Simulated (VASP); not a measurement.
MgSiN, 3 atoms in the cell. Symmetry: P4/mmm, No. 123, tetragonal system. The conventional cell has a = 3.373 Å, b = 3.373 Å, c = 3.436 Å, α = 90.00°, β = 90.00°, γ = 90.00°. Mg (site symmetry 4/mmm) has 2 Si at 1.72 Å within 2.3 Å. Si (site symmetry 4/mmm) has 2 Mg at 1.72 Å within 2.3 Å. N (site symmetry 4/mmm) has 4 Si at 2.39 Å and 8 Mg at 2.94 Å within 3.2 Å. 

```yaml
Program: VASP 6.6.1
Task: relaxation of cell and atoms
Functional: PBE
Potentials_or_basis: VASP PAW PBE potentials, release 64 (Mg_sv, Si, N)
Cutoff: 600 eV
k_mesh: 6 × 6 × 6
Occupations: gaussian, width 0.1 eV
Spin: no spin polarisation
Dipole_correction: no
Further_INCAR_settings: ALGO = Normal; EDIFF = 1e-07; IBRION = 2; EDIFFG = -0.04; NSW = 90; ISIF = 3
```

Potentials or basis: VASP PAW PBE potentials, release 64 (Mg_sv, Si, N).

Launch:

```sh
$ cat potpaw_PBE.64/Mg_sv/POTCAR potpaw_PBE.64/Si/POTCAR potpaw_PBE.64/N/POTCAR > POTCAR
$ mpirun -np 1 vasp_std > vasp.out
```

Hardware: 1 thread of AMD EPYC 9R45 96-Core Processor (Zen 5), on a shared host.

Question: Estimate the wall time of this run.

Answer: It took 2.6 min on 1 thread of AMD EPYC 9R45 96-Core Processor (Zen 5), on a shared host, peak memory 0.15 GiB. Counts: scf iterations 157, k points 40, ion steps 13.

Follow-up:

There is a fault in the input of the VASP run above. ENCUT = 600 eV leaves little margin over the default cutoff (ENMAX) of the Mg_sv potential. An incomplete basis shows most in the stress, where it acts as a false pressure (Pulay stress), and so also in a relaxed cell. The usual choice for stresses is about 1.3 times the largest ENMAX.

So the calculation was run again with this line in the INCAR, all else as before:

```
ENCUT = 650
```

|  | first run | second run |
| --- | --- | --- |
| relaxed volume per atom (Å³) | 12.41 | 12.67 |
| relaxed length of the third cell vector (Å) | 4.776 | 4.892 |

With the change the relaxed volume per atom grows by 0.26 Å³ (2.1 %). As far as this setting goes, the second run's values are the better ones. But the second run ends far from its input cell, whose plane waves it kept, so it should be relaxed again from there. The other settings and the input cell are as before, and weren't tested. The table's cell vectors are those of the input file, which needn't be the axes named or drawn above.

Both runs used VASP 6.6.1, the later one in a build with local bug fixes that don't change this comparison. The second took 295 s on one core of an Intel Xeon Platinum 8375C, on a shared host.
